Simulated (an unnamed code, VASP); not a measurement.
# MgSc (Mg-Sc-Sc-Mg stack, (100) layers) in two plane-wave programs, part 3 of 3

One calculation is typed for both programs; each brings its own data sets. How far apart do they land? The cell is taken from a series of runs on this material, whose earlier steps may have relaxed, scaled, displaced or heated it; both programs get it as it stands.

VASP 6.6.1 and the unnamed code.

So far: Set-up; the unnamed code: zone-centre phonons, PBEsol; VASP: zone-centre phonons, PBEsol.

## 3. VASP: zone-centre phonons, PBEsol (continued)

Level of this step: PBEsol; plane waves and PAW (Mg, Sc_sv) (VASP).

Numbers of over 12 decimals in the logs are rounded to 6 here.

From OUTCAR (step 3):

```text
ion  position               nearest neighbor table
   1  0.000  0.000  0.150-   3 3.16   3 3.16   3 3.16   3 3.16
   2  0.500  0.500  0.326-   4 3.16   4 3.16   4 3.16   4 3.16
   3  0.500  0.500  0.209-   1 3.16   1 3.16   1 3.16   1 3.16   4 3.16   4 3.16   4 3.16   4 3.16

  LATTYP: Found a simple tetragonal cell.
 ALAT       =     3.1867580961
 C/A-ratio  =    11.8397634753

 Subroutine GETGRP returns: Found 16 space group operations
 (whereof  8 operations were pure point group operations)

The static configuration has the point symmetry C_4v.
 The point group associated with its full space group is D_4h.

 Found     10 irreducible k-points:

   k-points           NKPTS =     10   k-points in BZ     NKDIM =     10   number of bands    NBANDS=     19

   dimension x,y,z NGX =    28 NGY =   28 NGZ =  320
   dimension x,y,z NGXF=    56 NGYF=   56 NGZF=  640

   ENCUT  =  600.0 eV  44.10 Ry    6.64 a.u.   6.36  6.36 75.36*2*pi/ulx,y,z

   NELECT =      26.0000    total number of electrons

 k-points in reciprocal lattice and weights: Automatic mesh
   0.00000000  0.00000000  0.00000000       0.028
   0.16666667  0.00000000  0.00000000       0.111
   0.33333333  0.00000000  0.00000000       0.111
   0.50000000  0.00000000  0.00000000       0.056
   0.16666667  0.16666667  0.00000000       0.111
   0.33333333  0.16666667  0.00000000       0.222
   0.50000000  0.16666667  0.00000000       0.111
   0.33333333  0.33333333  0.00000000       0.111
   0.50000000  0.33333333  0.00000000       0.111
   0.50000000  0.50000000  0.00000000       0.028

 dipolmoment           0.000000      0.000000      0.000000 electrons x Angstroem

 average (electrostatic) potential at core
       1 -43.0478       2 -43.0478       3 -52.1437       4 -52.1437

  Total        0.0753560      0.0753560      0.0720355      0.0000000      0.0000000      0.0000000
  in kB        0.3150925      0.3150925      0.3012083      0.0000000      0.0000000      0.0000000
  external PRESSURE =       0.3104644 kB  Pullay stress =       0.0000000 kB

  energy-cutoff  :      600.00
  volume of cell :      383.17
      direct lattice vectors                 reciprocal lattice vectors
     3.186758096  0.000000000  0.000000000     0.313798528  0.000000000  0.000000000
     0.000000000  3.186758096  0.000000000     0.000000000  0.313798528  0.000000000
     0.000000000  0.000000000 37.730462111     0.000000000  0.000000000  0.026503784

 POSITION                                       TOTAL-FORCE (eV/Angst)
 -----------------------------------------------------------------------------------
      0.00000      0.00000      5.66039         0.000000      0.000000      0.008016
      1.59338      1.59338     12.30484         0.000000     -0.000000     -0.008016
      1.59338      1.59338      7.87302        -0.000000      0.000000     -0.059559
      0.00000      0.00000     10.09221         0.000000     -0.000000      0.059559
 -----------------------------------------------------------------------------------
    total drift:                               -0.000000      0.000000     -0.000016

 Eigenvectors and eigenvalues of the dynamical matrix
 ----------------------------------------------------

   1 f  =   17.929538 THz   112.654609 2PiTHz  598.065008 cm-1    74.150577 meV
             X         Y         Z           dx          dy          dz
      0.000000  0.000000  5.660387    -0.000000   -0.000000    0.263676
      1.593379  1.593379 12.304843     0.000000    0.000000    0.263676
      1.593379  1.593379  7.873020     0.000000    0.000000   -0.656106
      0.000000  0.000000 10.092210    -0.000000   -0.000000   -0.656106

   2 f  =    6.973714 THz    43.817139 2PiTHz  232.618067 cm-1    28.840952 meV
             X         Y         Z           dx          dy          dz
      0.000000  0.000000  5.660387     0.000000    0.000000   -0.344863
      1.593379  1.593379 12.304843    -0.000000   -0.000000    0.344863
      1.593379  1.593379  7.873020    -0.000000   -0.000000    0.617308
      0.000000  0.000000 10.092210     0.000000    0.000000   -0.617308

   3 f  =    6.013396 THz    37.783283 2PiTHz  200.585310 cm-1    24.869398 meV
             X         Y         Z           dx          dy          dz
      0.000000  0.000000  5.660387    -0.290559   -0.079931   -0.000000
      1.593379  1.593379 12.304843     0.290559    0.079931    0.000000
      1.593379  1.593379  7.873020     0.616765    0.169669    0.000000
      0.000000  0.000000 10.092210    -0.616765   -0.169669   -0.000000

   4 f  =    6.013396 THz    37.783283 2PiTHz  200.585310 cm-1    24.869398 meV
             X         Y         Z           dx          dy          dz
      0.000000  0.000000  5.660387    -0.079931    0.290559   -0.000000
      1.593379  1.593379 12.304843     0.079931   -0.290559    0.000000
      1.593379  1.593379  7.873020     0.169669   -0.616765   -0.000000
      0.000000  0.000000 10.092210    -0.169669    0.616765    0.000000

   5 f  =    4.660323 THz    29.281674 2PiTHz  155.451648 cm-1    19.273539 meV
             X         Y         Z           dx          dy          dz
      0.000000  0.000000  5.660387     0.015482   -0.569362    0.000000
      1.593379  1.593379 12.304843     0.015482   -0.569362   -0.000000
      1.593379  1.593379  7.873020    -0.011390    0.418876    0.000000
      0.000000  0.000000 10.092210    -0.011390    0.418876    0.000000

   6 f  =    4.660323 THz    29.281674 2PiTHz  155.451648 cm-1    19.273539 meV
             X         Y         Z           dx          dy          dz
      0.000000  0.000000  5.660387    -0.569362   -0.015482    0.000000
      1.593379  1.593379 12.304843    -0.569362   -0.015482   -0.000000
      1.593379  1.593379  7.873020     0.418876    0.011390    0.000000
      0.000000  0.000000 10.092210     0.418876    0.011390   -0.000000

   7 f  =    3.860591 THz    24.256806 2PiTHz  128.775441 cm-1    15.966113 meV
             X         Y         Z           dx          dy          dz
      0.000000  0.000000  5.660387    -0.000000   -0.000000   -0.617308
      1.593379  1.593379 12.304843    -0.000000    0.000000    0.617308
      1.593379  1.593379  7.873020     0.000000    0.000000   -0.344863
      0.000000  0.000000 10.092210     0.000000   -0.000000    0.344863

   8 f  =    3.036237 THz    19.077242 2PiTHz  101.277979 cm-1    12.556863 meV
             X         Y         Z           dx          dy          dz
      0.000000  0.000000  5.660387    -0.639251    0.023338   -0.000000
      1.593379  1.593379 12.304843     0.639251   -0.023338    0.000000
      1.593379  1.593379  7.873020    -0.301153    0.010995   -0.000000
      0.000000  0.000000 10.092210     0.301153   -0.010995    0.000000

   9 f  =    3.036237 THz    19.077242 2PiTHz  101.277979 cm-1    12.556863 meV
             X         Y         Z           dx          dy          dz
      0.000000  0.000000  5.660387    -0.023338   -0.639251    0.000000
      1.593379  1.593379 12.304843     0.023338    0.639251    0.000000
      1.593379  1.593379  7.873020    -0.010995   -0.301153   -0.000000
      0.000000  0.000000 10.092210     0.010995    0.301153    0.000000

  10 f/i=    0.001243 THz     0.007811 2PiTHz    0.041465 cm-1     0.005141 meV
             X         Y         Z           dx          dy          dz
      0.000000  0.000000  5.660387     0.415959    0.050646   -0.000000
      1.593379  1.593379 12.304843     0.415959    0.050646    0.000000
      1.593379  1.593379  7.873020     0.565397    0.068841   -0.000000
      0.000000  0.000000 10.092210     0.565397    0.068841    0.000000

  11 f/i=    0.001243 THz     0.007811 2PiTHz    0.041465 cm-1     0.005141 meV
             X         Y         Z           dx          dy          dz
      0.000000  0.000000  5.660387     0.050646   -0.415959    0.000000
      1.593379  1.593379 12.304843     0.050646   -0.415959    0.000000
      1.593379  1.593379  7.873020     0.068841   -0.565397   -0.000000
      0.000000  0.000000 10.092210     0.068841   -0.565397    0.000000

  12 f/i=   11.107851 THz    69.792687 2PiTHz  370.518031 cm-1    45.938360 meV
             X         Y         Z           dx          dy          dz
      0.000000  0.000000  5.660387     0.000000    0.000000   -0.656106
      1.593379  1.593379 12.304843     0.000000    0.000000   -0.656106
      1.593379  1.593379  7.873020     0.000000    0.000000   -0.263676
      0.000000  0.000000 10.092210     0.000000   -0.000000   -0.263676

 ELASTIC MODULI CONTR FROM IONIC RELAXATION (kBar)
 Direction    XX          YY          ZZ          XY          YZ          ZX
 --------------------------------------------------------------------------------
 XX         -13.2011    -13.2011    -39.8829      0.0000      0.0000     -0.0000
 YY         -13.2011    -13.2011    -39.8829      0.0000      0.0000     -0.0000
 ZZ         -39.8829    -39.8829   -122.0582      0.0000      0.0000     -0.0000
 XY           0.0000      0.0000      0.0000      0.0000      0.0000      0.0000
 YZ           0.0000      0.0000      0.0000      0.0000   -105.2635     -0.0000
 ZX          -0.0000     -0.0000     -0.0000      0.0000     -0.0000   -106.5433
 --------------------------------------------------------------------------------

 vacuum level on the upper side and lower side of the slab         1.567         1.567
```

Energies printed during the response cycles are not total energies of the cell. The PAW data sets were made with PBE, which is usual practice but a small mismatch for other functionals.

## 4. Differences

Known differences besides the potentials themselves: the unnamed code cuts the interaction across the vacuum, VASP repeats the sheet with a dipole correction (LDIPOL); VASP's run holds the zone centre alone; the data sets hold 42 valence electrons in the unnamed code (on its PAW soft_1 files) and 26 in VASP; the cutoff is 420 eV in the unnamed code and 600 eV in VASP; the unnamed code makes its cores anew for this functional, VASP keeps those of its PBE data sets. Total energies have different zeros and are not compared.

Both answers:

| quantity | unnamed code | VASP | difference |
| --- | --- | --- | --- |
| frequency 1 of the sorted lists (cm⁻¹) | 0.0 | -370.5 | +370.5 |

That frequency is where the two lists differ most. Here are all the zone-centre modes by rising frequency (cm⁻¹; imaginary ones negative). Three are rigid translations and should lie at zero:

| program | modes |
| --- | --- |
| unnamed code | 0.0, 0.0, 0.0, 101.2, 101.2, 128.7, 155.3, 155.3, 193.1, 200.5, 200.5, 232.2 |
| VASP | -370.5, 0.0, 0.0, 101.3, 101.3, 128.8, 155.5, 155.5, 200.6, 200.6, 232.6, 598.1 |

Not compared: the zone-centre modes one by one (VASP has an acoustic mode far from zero). Where the cell holds vacuum, a pressure given here is an average over it and none of the material.

## 5. Results

| Item | Value |
| --- | --- |
| difference in frequency 1 of the sorted lists (zone-centre phonons, PBEsol) | 371 cm⁻¹ |

What this shows: The difference in frequency 1 of the sorted lists is 371 cm⁻¹ (zone-centre phonons, PBEsol). The data sets hold unlike numbers of valence electrons (42 in the unnamed code and 26 in VASP), so part of the differences may come from the potentials. What causes the difference of the zone-centre phonons, PBEsol pair stays open here. How closely two codes agree says nothing of how well the functional describes the real material.

## Correction: the dipole correction in a response run

The input of VASP's phonon run of MgSc at PBEsol combines linear response (IBRION = 8) with the dipole correction (LDIPOL). VASP doesn't warn of that, but in this version the combination can spoil the modes that move atoms along the normal. The modes show it: a free slab can be moved in any direction at no cost, so three of them must be zero, yet only two lie within 10 cm⁻¹ of zero.

The rerun leaves the dipole correction out. Changes to INCAR:

```diff
-LDIPOL = .TRUE.
-IDIPOL = 3
-DIPOL = 0.5 0.5 0.238
-LVHAR = .TRUE.
-KPAR = 2
+KPAR = 4
```

KPAR shares the k points among the ranks. The runs of the test:

| run | LDIPOL |
| --- | --- |
| first run | on |
| rerun | off |
| finite displacements | on |

The modes in cm⁻¹, with imaginary ones negative and each column sorted, so that a row need not be the same vibration throughout:

| no. | first run | rerun | finite displacements | unnamed code, unchanged |
| --- | --- | --- | --- | --- |
| 1 | -370.5 | -0.1 | -0.1 | 0.0 |
| 2 | 0.0 | -0.1 | -0.1 | 0.0 |
| 3 | 0.0 | -0.1 | -0.1 | 0.0 |
| 4 | 101.3 | 101.4 | 101.3 | 101.2 |
| 5 | 101.3 | 101.4 | 101.3 | 101.2 |
| 6 | 128.8 | 128.7 | 128.7 | 128.7 |
| 7 | 155.5 | 155.5 | 155.6 | 155.3 |
| 8 | 155.5 | 155.5 | 155.6 | 155.3 |
| 9 | 200.6 | 193.4 | 193.3 | 193.1 |
| 10 | 200.6 | 200.7 | 200.8 | 200.5 |
| 11 | 232.6 | 200.7 | 200.8 | 200.5 |
| 12 | 598.1 | 232.6 | 232.6 | 232.2 |

Finite displacements (IBRION = 6) are an independent check, and do work with the dipole correction. Row by row, the rerun and that check differ by at most 0.1 cm⁻¹. The first run was on 2 MPI ranks of Intel Xeon Platinum 8488C (Sapphire Rapids), shared host. The new runs used another build of VASP 6.6.1, on 4 MPI ranks of AMD EPYC (Zen 4) in a virtual machine, shared host.

Row by row, the first run and the rerun differ most at no. 1 (-370.5 against -0.1 cm⁻¹), no. 11 (232.6 against 200.7 cm⁻¹) and no. 12 (598.1 against 232.6 cm⁻¹). Row by row, the rerun and the unnamed code differ by at most 0.5 cm⁻¹. The new values replace the first ones. The other numbers above are still those of the first settings.

[Lines on the potential files, build, host, timing and source positions are cut from VASP's logs without a mark.]

[Logs are printed without paths, hosts, clocks, repeated set-up lines and the standing remarks that a program may print on its own settings, such as how far it seeks lower states.]

[Hosts, paths, dates, database ids (printed as entryN), source tags and the programs' standing remarks are cut or masked in the printed files.]

[VASP runs that did not converge can be left out without a line of their own.]
